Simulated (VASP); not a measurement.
# GW on CsSnBr3: a test of the settings, part 2 of 2

How far does the GW correction to the gap of CsSnBr3 depend on the settings? The starting structure is a cell with measured lattice constants from the literature and the atomic positions of a computed structure of the Materials Project. Cell and atoms stay as given.

VASP 6.6.1.

Results so far: G0W0 (response cutoff 100 eV, 2×2×2 mesh) 0.95 eV; G0W0 (response cutoff 160 eV, 2×2×2 mesh) 1.08 eV.

## 4. GW0 with iterated eigenvalues (response cutoff 160 eV, 2×2×2 mesh)

Level of this step: evGW0 on LDA; plane waves and PAW (Cs_sv_GW, Sn_d_GW, Br_GW) (VASP).

It reads the orbitals and their derivatives (WAVECAR and WAVEDER) of a run with the empty bands, which follows a ground-state run; neither is shown.

Input file INCAR:

```
SYSTEM = CsSnBr3
PREC = Accurate
ENCUT = 300
ISMEAR = 0
SIGMA = 0.01
LREAL = .FALSE.
GGA = CA
NBANDS = 896
ALGO = EVGW0
NELMGW = 4
ENCUTGW = 160
NOMEGA = 40
PRECFOCK = Fast
NBANDSGW = 32
LWAVE = .FALSE.
LCHARG = .FALSE.
```

Input file POSCAR:

```
CsSnBr3
1.0
    5.7956000000      0.0000000000      0.0000000000
    0.0000000000      5.7956000000      0.0000000000
    0.0000000000      0.0000000000      5.7956000000
Cs Sn Br
1 1 3
Direct
    0.0000000000      0.0000000000      0.0000000000
    0.5000000000      0.5000000000      0.5000000000
    0.0000000000      0.5000000000      0.5000000000
    0.5000000000      0.5000000000      0.0000000000
    0.5000000000      0.0000000000      0.5000000000
```

Input file KPOINTS:

```
Automatic mesh
0
Gamma
2 2 2
0 0 0
```

The projector-augmented-wave data sets are Cs_sv_GW, Sn_d_GW and Br_GW (LDA family, release 64).

Started as:

```
> mpirun -np 4 vasp_std
```

Output:

```text
[banner, memory and clock lines left out]
running    4 mpi-ranks, on    1 nodes
[...]
[... a notice as in an earlier step ...]

 LDA part: xc-table for (Slater(with rela. corr.)+CA(PZ))
 , standard interpolation
 found WAVECAR, reading the header
 POSCAR, INCAR and KPOINTS ok, starting setup
[...]
reading WAVECAR
 the WAVECAR file was read successfully
 initial charge from wavefunction
 available memory per node:     50.52 GB, setting MAXMEM to     51730

 The Fermi energy was updated, please check that it is located mid-gap
 values below the HOMO (VB) or above the LUMO (CB) will cause erroneous energies
 E-fermi :   2.3453

 calculate exact exchange contribution
 the WAVEDER file was read successfully
 [... a notice as in an earlier step ...]

energies w=
    0.000    0.000    0.408    0.000    0.813    0.000    1.213    0.000
    1.607    0.000    1.993    0.000    2.370    0.000    2.739    0.000
    3.100    0.000    3.453    0.000    3.801    0.000    4.143    0.000
[...]
calculate QP shifts <psi_nk| G(iteration)W_0 |psi_nk>: iteration 3
 allocating  10 responsefunctions rank=   912
 shmem allocating  40 responsefunctions rank=   912
 response function shared by NCSHMEM nodes    1
 Doing           10  frequencies on each core in blocks of           40
NQ=   1    0.0000    0.0000    0.0000,
|.........|.........|.........|.........|.........|.........|.........|.........
 performed        537000 updates of chi_q(r,r)
[... 10 lines left out ...]
|.........|.........|.........|.........|.........|.........|.........|.........
 performed       2606000 updates of chi_q(r,r)
 total number of BLAS operations      16640.67 Gflops
 resolving degeneracies of screened two electron integrals

 calculate QP shifts <psi_nk| G(iteration)W_0 |psi_nk>: iteration 4
 entering main loop
```

The job ended after 30 min (4 MPI ranks of AMD EPYC 7R43, shared host; peak memory 3.5 GiB).

Parts of OUTCAR (step 4):

```text
 QP shifts <psi_nk| G(iteration)W_0 |psi_nk>: iteration 2
 k-point   1 :       0.0000    0.0000    0.0000
  band No. old QP-enery  QP-energies   sigma(KS)   T+V_ion+V_H  V^pw_x(r,r')   Z            occupation Imag(sigma)
    ...
     19      -1.7162      -1.9335     -13.6062      11.5885     -16.1670       0.7207       2.0000       0.1510
     20      -1.5126      -1.7134     -13.8482      12.0592     -16.2999       0.7264       2.0000       0.1437
     21      -1.5126      -1.7134     -13.8482      12.0592     -16.2999       0.7264       2.0000       0.1437
     22      -1.5126      -1.7134     -13.8482      12.0592     -16.2999       0.7264       2.0000       0.1437
     23       4.4468       4.4964      -6.4875      10.9960      -2.6750       0.8036       0.0000      -0.1539
     24       5.5636       5.6104      -6.4355      12.0575      -2.6634       0.8001       0.0000      -0.1567
     25       5.5636       5.6104      -6.4355      12.0575      -2.6634       0.8001       0.0000      -0.1567
     26       6.3087       6.3621      -7.2953      13.6715      -3.2819       0.7911       0.0000      -0.1685
    ...

 QP shifts <psi_nk| G(iteration)W_0 |psi_nk>: iteration 3
 k-point   1 :       0.0000    0.0000    0.0000
  band No. old QP-enery  QP-energies   sigma(KS)   T+V_ion+V_H  V^pw_x(r,r')   Z            occupation Imag(sigma)
    ...
     19      -1.9335      -1.9850     -13.5935      11.5885     -16.1670       0.7204       2.0000       0.1518
     20      -1.7134      -1.7610     -13.8379      12.0592     -16.2999       0.7275       2.0000       0.1437
     21      -1.7134      -1.7610     -13.8379      12.0592     -16.2999       0.7275       2.0000       0.1437
     22      -1.7134      -1.7610     -13.8379      12.0592     -16.2999       0.7275       2.0000       0.1437
     23       4.4964       4.5028      -6.4917      10.9960      -2.6750       0.8036       0.0000      -0.1545
     24       5.6104       5.6155      -6.4407      12.0575      -2.6634       0.7998       0.0000      -0.1568
     25       5.6104       5.6155      -6.4407      12.0575      -2.6634       0.7998       0.0000      -0.1568
     26       6.3621       6.3684      -7.3013      13.6715      -3.2819       0.7910       0.0000      -0.1687
    ...

 QP shifts <psi_nk| G(iteration)W_0 |psi_nk>: iteration 4
 k-point   1 :       0.0000    0.0000    0.0000
  band No. old QP-enery  QP-energies   sigma(KS)   T+V_ion+V_H  V^pw_x(r,r')   Z            occupation Imag(sigma)
    ...
     19      -1.9850      -1.9975     -13.5908      11.5885     -16.1670       0.7205       2.0000       0.1520
     20      -1.7610      -1.7724     -13.8358      12.0592     -16.2999       0.7273       2.0000       0.1437
     21      -1.7610      -1.7724     -13.8358      12.0592     -16.2999       0.7273       2.0000       0.1437
     22      -1.7610      -1.7724     -13.8358      12.0592     -16.2999       0.7273       2.0000       0.1437
     23       4.5028       4.5034      -6.4925      10.9960      -2.6750       0.8036       0.0000      -0.1546
     24       5.6155       5.6158      -6.4416      12.0575      -2.6634       0.7998       0.0000      -0.1567
     25       5.6155       5.6158      -6.4416      12.0575      -2.6634       0.7998       0.0000      -0.1567
     26       6.3684       6.3689      -7.3025      13.6715      -3.2819       0.7910       0.0000      -0.1687
    ...

[... 3 parts as in an earlier step ...]

[... 1 further part left out ...]
[key lines of the parts left out:]
E-fermi :   2.3453
```

GW0 with iterated eigenvalues (response cutoff 160 eV, 2×2×2 mesh): the quasiparticle gap on this mesh is 1.241 eV, +1.035 eV from the LDA gap on the same points, with 896 bands.

## 5. G0W0 (response cutoff 100 eV, 3×3×3 mesh)

It reads the orbitals and their derivatives (WAVECAR and WAVEDER) of a run with the empty bands, which follows a ground-state run; neither is shown.

INCAR: that of step 4 with these lines changed.

```diff
@@ -7,6 +7,6 @@
 GGA = CA
-NBANDS = 896
+NBANDS = 444
 ALGO = EVGW0
-NELMGW = 4
-ENCUTGW = 160
+NELMGW = 1
+ENCUTGW = 100
 NOMEGA = 40
```

POSCAR is that of step 4.

Input file KPOINTS:

```
Automatic mesh
0
Gamma
3 3 3
0 0 0
```

Started as:

```
> mpirun -np 4 vasp_std
```

Output:

```text
[banner, memory and clock lines left out]
running    4 mpi-ranks, on    1 nodes
[...]
[... a notice as in an earlier step ...]

 LDA part: xc-table for (Slater(with rela. corr.)+CA(PZ))
 , standard interpolation
 found WAVECAR, reading the header
 POSCAR, INCAR and KPOINTS ok, starting setup
[...]
reading WAVECAR
 the WAVECAR file was read successfully
 initial charge from wavefunction
 available memory per node:     81.92 GB, setting MAXMEM to     83890

 The Fermi energy was updated, please check that it is located mid-gap
 values below the HOMO (VB) or above the LUMO (CB) will cause erroneous energies
 E-fermi :   2.1310

 calculate exact exchange contribution
 the WAVEDER file was read successfully
energies w=
    0.000    0.000    0.861    0.000    1.717    0.000    2.563    0.000
    3.396    0.000    4.213    0.000    5.013    0.000    5.795    0.000
    6.559    0.000    7.309    0.000    8.044    0.000    8.770    0.000
[...]
min. memory requirement per mpi rank    410.4 MB, per node   1641.5 MB

 allocating  10 responsefunctions rank=   464
 shmem allocating  40 responsefunctions rank=   464
 response function shared by NCSHMEM nodes    1
 Doing           10  frequencies on each core in blocks of           40
NQ=   1    0.0000    0.0000    0.0000,
|.........|.........|.........|.........|.........|.........|.........|.........
 performed        615000 updates of chi_q(r,r)
[... 3 lines left out ...]
 performed       1599000 updates of chi_q(r,r)
 total number of BLAS operations       2528.96 Gflops
NQ=   3    0.3333    0.3333    0.0000,
|.........|.........|.........|.........|.........|.........|.........|.........
 performed       2697000 updates of chi_q(r,r)
 total number of BLAS operations       4221.93 Gflops
NQ=   4    0.3333    0.3333    0.3333,
|.........|.........|.........|.........|.........|.........|.........|.........
 performed       3681000 updates of chi_q(r,r)
 total number of BLAS operations       5732.75 Gflops
 resolving degeneracies of screened two electron integrals

 calculate QP shifts <psi_nk| G(iteration)W_0 |psi_nk>: iteration 1
 entering main loop
```

The job ended after 5.7 min (4 MPI ranks; peak memory 1.7 GiB; 22 min of CPU time).

From OUTCAR (step 5):

```text
 QP shifts <psi_nk| G(iteration)W_0 |psi_nk>: iteration 1
 for sc-GW calculations column KS-energies equals QP-energies in previous step
 and V_xc(KS)=  KS-energies - (<T + V_ion + V_H > + <T+V_H+V_ion>^1  + <V_x>^1)
 k-point   1 :       0.0000    0.0000    0.0000
  band No.  KS-energies  QP-energies   sigma(KS)   V_xc(KS)     V^pw_x(r,r')   Z            occupation Imag(sigma)
    ...
     19      -0.8726      -1.9082     -13.7930     -12.3900     -16.1785       0.7382       2.0000       0.1565
     20      -0.7284      -1.6816     -13.9948     -12.7058     -16.2837       0.7395       2.0000       0.1524
     21      -0.7284      -1.6816     -13.9948     -12.7058     -16.2837       0.7395       2.0000       0.1524
     22      -0.7284      -1.6816     -13.9948     -12.7058     -16.2837       0.7395       2.0000       0.1524
     23       4.0675       4.8919      -5.8815      -6.8826      -2.7316       0.8235       0.0000      -0.0993
     24       5.1653       6.0189      -5.8119      -6.8528      -2.6988       0.8202       0.0000      -0.1032
     25       5.1653       6.0189      -5.8119      -6.8528      -2.6988       0.8202       0.0000      -0.1032
     26       5.8925       6.7843      -6.6854      -7.7867      -3.3415       0.8097       0.0000      -0.1162
    ...

[... 1 part as in an earlier step ...]

[... 2 further parts left out ...]
[key lines of the parts left out:]
E-fermi :   2.1310
```

G0W0 (response cutoff 100 eV, 3×3×3 mesh): the quasiparticle gap on this mesh is 4.358 eV, +1.140 eV from the LDA gap on the same points, with 444 bands.

## 6. G0W0 (response cutoff 100 eV, 2×2×2 mesh, 6 empty bands)

It reads the orbitals and their derivatives (WAVECAR and WAVEDER) of a run with the empty bands, which follows a ground-state run; neither is shown.

INCAR: that of step 5 with these lines changed.

```diff
@@ -7,3 +7,3 @@
 GGA = CA
-NBANDS = 444
+NBANDS = 28
 ALGO = EVGW0
@@ -13,3 +13,3 @@
 PRECFOCK = Fast
-NBANDSGW = 32
+NBANDSGW = 28
 LWAVE = .FALSE.
```

POSCAR is that of step 5.

Input file KPOINTS:

```
Automatic mesh
0
Gamma
2 2 2
0 0 0
```

Started as:

```
> mpirun -np 4 vasp_std
```

Output:

```text
[banner, memory and clock lines left out]
running    4 mpi-ranks, on    1 nodes
[...]
[... a notice as in an earlier step ...]

 LDA part: xc-table for (Slater(with rela. corr.)+CA(PZ))
 , standard interpolation
 found WAVECAR, reading the header
 POSCAR, INCAR and KPOINTS ok, starting setup
[...]
reading WAVECAR
 the WAVECAR file was read successfully
 initial charge from wavefunction
 available memory per node:     54.92 GB, setting MAXMEM to     56240

 The Fermi energy was updated, please check that it is located mid-gap
 values below the HOMO (VB) or above the LUMO (CB) will cause erroneous energies
 E-fermi :   2.3453

 calculate exact exchange contribution
 the WAVEDER file was read successfully
 [... a notice as in an earlier step ...]

energies w=
    0.000    0.000    0.405    0.000    0.808    0.000    1.206    0.000
    1.598    0.000    1.982    0.000    2.357    0.000    2.724    0.000
    3.083    0.000    3.435    0.000    3.780    0.000    4.121    0.000
[...]
min. memory requirement per mpi rank    249.5 MB, per node    997.9 MB

 allocating  10 responsefunctions rank=   468
 shmem allocating  40 responsefunctions rank=   468
 response function shared by NCSHMEM nodes    1
 Doing           10  frequencies on each core in blocks of           40
NQ=   1    0.0000    0.0000    0.0000,
|.........|.........|.........|.........|.........|.........|.........|.........
 performed          8000 updates of chi_q(r,r)
 total number of BLAS operations         14.25 Gflops
NQ=   2    0.5000    0.0000    0.0000,
|.........|.........|.........|.........|.........|.........|.........|.........
 performed         22000 updates of chi_q(r,r)
 total number of BLAS operations         39.72 Gflops
NQ=   3    0.5000    0.5000    0.0000,
|.........|.........|.........|.........|.........|.........|.........|.........
 performed         36000 updates of chi_q(r,r)
 total number of BLAS operations         61.19 Gflops
NQ=   4    0.5000    0.5000    0.5000,
|.........|.........|.........|.........|.........|.........|.........|.........
 performed         44000 updates of chi_q(r,r)
 total number of BLAS operations         73.71 Gflops
 resolving degeneracies of screened two electron integrals

 calculate QP shifts <psi_nk| G(iteration)W_0 |psi_nk>: iteration 1
 entering main loop
```

It took 18 s on 4 MPI ranks; peak memory 1.2 GiB.

Parts of OUTCAR (step 6):

```text
 QP shifts <psi_nk| G(iteration)W_0 |psi_nk>: iteration 1
 for sc-GW calculations column KS-energies equals QP-energies in previous step
 and V_xc(KS)=  KS-energies - (<T + V_ion + V_H > + <T+V_H+V_ion>^1  + <V_x>^1)
 k-point   1 :       0.0000    0.0000    0.0000
  band No.  KS-energies  QP-energies   sigma(KS)   V_xc(KS)     V^pw_x(r,r')   Z            occupation Imag(sigma)
    ...
     19      -0.7817      -0.9584     -12.6107     -12.3702     -16.1670       0.7350       2.0000       0.2215
     20      -0.6334      -0.7134     -12.8001     -12.6925     -16.2999       0.7441       2.0000       0.2138
     21      -0.6334      -0.7134     -12.8001     -12.6925     -16.2999       0.7441       2.0000       0.2138
     22      -0.6334      -0.7134     -12.8001     -12.6925     -16.2999       0.7441       2.0000       0.2138
     23       4.1016       5.9261      -4.7280      -6.8944      -2.6750       0.8422       0.0000      -0.1016
     24       5.2009       7.0511      -4.6682      -6.8566      -2.6634       0.8455       0.0000      -0.1088
     25       5.2009       7.0511      -4.6682      -6.8566      -2.6634       0.8455       0.0000      -0.1088
     26       5.8980       8.2553      -5.0357      -7.7735      -3.2819       0.8610       0.0000      -0.1104
    ...

[... 1 part as in an earlier step ...]

[... 2 further parts left out ...]
[key lines of the parts left out:]
E-fermi :   2.3453
```

G0W0 (response cutoff 100 eV, 2×2×2 mesh, 6 empty bands): the quasiparticle gap on this mesh is 1.305 eV, +1.099 eV from the LDA gap on the same points, with 28 bands.

## 7. Comparison

```csv
run,LDA gap on the mesh (eV),GW gap (eV),correction (eV),bands
"G0W0 (response cutoff 100 eV, 2×2×2 mesh)",0.206,0.946,0.74,444
"G0W0 (response cutoff 160 eV, 2×2×2 mesh)",0.206,1.083,0.877,896
"GW0 with iterated eigenvalues (response cutoff 160 eV, 2×2×2 mesh)",0.206,1.241,1.035,896
"G0W0 (response cutoff 100 eV, 3×3×3 mesh)",3.218,4.358,1.14,444
"G0W0 (response cutoff 100 eV, 2×2×2 mesh, 6 empty bands)",0.206,1.305,1.099,28
```

## 8. What came out

```json
{
 "gap, G0W0 (response cutoff 100 eV, 2×2×2 mesh)": "0.946 eV",
 "gap, G0W0 (response cutoff 160 eV, 2×2×2 mesh)": "1.083 eV",
 "gap, GW0 with iterated eigenvalues (response cutoff 160 eV, 2×2×2 mesh)": "1.241 eV",
 "gap, G0W0 (response cutoff 100 eV, 3×3×3 mesh)": "4.358 eV",
 "gap, G0W0 (response cutoff 100 eV, 2×2×2 mesh, 6 empty bands)": "1.305 eV"
}
```

What this shows: The correction to the LDA gap of CsSnBr3 is +0.740 eV at a response cutoff of 100 eV, +0.877 eV at a response cutoff of 160 eV. The number of bands rises with the cutoff. On a 3×3×3 mesh in place of 2×2×2 the correction is +1.140 eV against +0.740 eV. The LDA gap lies between other k-points on the two meshes (0.3333 0.3333 0.3333 to 0.3333 0.3333 0.3333 against 0.5000 0.5000 0.5000 to 0.5000 0.5000 0.5000), so the two corrections belong to different transitions. Iterating the eigenvalues in G raises the gap by +0.158 eV. With 6 empty bands alone, a slip made on purpose, the correction is +1.099 eV against +0.740 eV. Errors of the two band edges can cancel in a gap, so a value close to the better runs would prove nothing. VASP warns in its log that the frequency grid doesn't suit these quasiparticle energies and asks for more k-points, so these gaps are no firm results. Spin-orbit coupling is left out, which with elements this heavy can change the gap by tenths of an eV or more. From a response cutoff of 100 to 160 eV the correction still moves by +0.137 eV, so cutoff and bands aren't shown to be converged. The LDA gap along the bands, from another run on this structure, is 0.288 eV. On the 2×2×2 mesh it is 0.206 eV, lower, since the two runs differ in mesh, cutoff and data sets. On the 3×3×3 mesh it is 3.218 eV, so this mesh misses the band edges. Further runs on this material are not shown.

## Correction: the frequency grid was too coarse

The log of the run of step 4 flags a fault:

```text
 -----------------------------------------------------------------------------
|                                                                             |
|           W    W    AA    RRRRR   N    N  II  N    N   GGGG   !!!           |
|           W    W   A  A   R    R  NN   N  II  NN   N  G    G  !!!           |
|           W    W  A    A  R    R  N N  N  II  N N  N  G       !!!           |
|           W WW W  AAAAAA  RRRRR   N  N N  II  N  N N  G  GGG   !            |
|           WW  WW  A    A  R   R   N   NN  II  N   NN  G    G                |
|           W    W  A    A  R    R  N    N  II  N    N   GGGG   !!!           |
|                                                                             |
|     Automatic setting of frequency mesh for GW failed. Frequency mesh       |
|     properly not suitable for determining QP energies. Consider             |
|     increasing number of kpoints.                                           |
|                                                                             |
 -----------------------------------------------------------------------------
```

NOMEGA = 40 has to cover frequencies up to 221 eV, and near 10 eV its points are 0.67 eV apart. Its first step, 0.41 eV, is too large beside a starting gap of 0.21 eV. The warning suggests more k points, but the grid itself can be refined on the same mesh. Unless CSHIFT is set, fewer frequencies also mean a wider broadening of the response, and a wide broadening shifts the quasiparticle levels.

The cure is more frequencies, with the end of the grid's dense part (OMEGAMAX) set by hand. CSHIFT is fixed as well, or the broadening would change with every grid. After a fresh ground state and empty bands, the GW step runs with these changes:

```diff
-NOMEGA = 40
+NOMEGA = 384
+MAXMEM = 1400
+OMEGAMAX = 30
+CSHIFT = 0.2
```

MAXMEM only caps each rank's memory. Started by `mpirun -np 32 vasp_std`, it gives these band edges in OUTCAR:

```text
 k-point   4 :       0.5000    0.5000    0.5000
  band No. old QP-enery  QP-energies   sigma(KS)   T+V_ion+V_H  V^pw_x(r,r')   Z            occupation Imag(sigma)
    ...
     22       1.7242       1.7198     -13.9927      15.7111     -14.8804       0.7509       2.0000       0.0221
     23       2.8908       2.8906      -9.6377      12.5282      -5.6091       0.7636       0.0000      -0.0556
```

The series that tests it:

| run | NOMEGA | OMEGAMAX (eV) | CSHIFT (eV) | spacing near 10 eV (eV) | grid warning | gap (eV) | wall time |
| --- | --- | --- | --- | --- | --- | --- | --- |
| first run | 40 | default | default | 0.67 | yes | 1.241 | 30 min |
| the same again | 40 | default | default | 0.67 | yes | 1.241 | 5.9 min |
| test | 192 | 30 | 0.4 | 0.12 | yes | 1.202 | 15 min |
| test | 192 | 30 | 0.2 | 0.12 | yes | 1.178 | 19 min |
| rerun | 384 | 30 | 0.2 | 0.07 | no | 1.171 | 35 min |
| test | 384 | 30 | 0.1 | 0.07 | no | 1.154 | 34 min |

Doubling the grid from 192 to 384 points moves the gap by 7 meV, and the warning is gone. Halving the broadening from 0.4 to 0.2 eV moves it by 24 meV, and halving it again by 16 meV. That leaves about 0.05 eV of doubt from the frequency integration. Differences are taken before rounding. The first run was on 4 MPI ranks of AMD EPYC 7R43 (Zen 3), shared host. The new runs used another build of VASP 6.6.1, on 32 MPI ranks of AMD EPYC (Zen 4) in a virtual machine, shared host.

Each of these GW runs was repeated in this way:

| run | first gap (eV) | rerun (eV) | change (eV) | NOMEGA | last doubling (eV) | wall time, on various hosts |
| --- | --- | --- | --- | --- | --- | --- |
| G0W0 on LDA, 28 bands, ENCUTGW 100 eV, 2×2×2 mesh (step 6) | 1.305 | 1.256 | -0.049 | 40 → 384 | +0.002 | 18 s (4 ranks) → 1.8 min (14 ranks) |
| G0W0 on LDA, 444 bands, ENCUTGW 100 eV, 2×2×2 mesh | 0.946 | 0.894 | -0.053 | 40 → 384 | -0.005 | 2.1 min (4 ranks) → 3 min (12 ranks) |
| G0W0 on LDA, 896 bands, ENCUTGW 160 eV, 2×2×2 mesh | 1.083 | 1.017 | -0.067 | 40 → 384 | -0.009 | 7.4 min (4 ranks) → 7.9 min (32 ranks) |
| evGW0 on LDA, 896 bands, ENCUTGW 160 eV, 2×2×2 mesh (step 4) | 1.241 | 1.171 | -0.070 | 40 → 384 | -0.007 | 30 min (4 ranks) → 35 min (32 ranks) |
| G0W0 on LDA, 444 bands, ENCUTGW 100 eV, 3×3×3 mesh (step 5) | 4.358 | 4.340 | -0.018 | 40 → 384 | +0.002 | 5.7 min (4 ranks) → 3.3 min (12 ranks) |

The coarse grids put every gap too high, by 0.02 to 0.07 eV. The reruns' values replace them. The error isn't the same in every run: differences between these gaps change by up to 0.05 eV, so comparisons between the runs should be read from the reruns too. Anything else that rests on VASP's first quasiparticle levels still carries the first grid's error. The reruns keep the bands, response cutoff and k mesh of the first, so they say nothing about convergence in those.

[Lines on the potential files, build, host, timing and source positions are cut from VASP's logs without a mark.]

[Logs are printed without paths, hosts, clocks, repeated set-up lines and the standing remarks that a program may print on its own settings, such as how far it seeks lower states.]

[Hosts, paths, dates, database ids (printed as entryN), source tags and the programs' standing remarks are cut or masked in the printed files.]
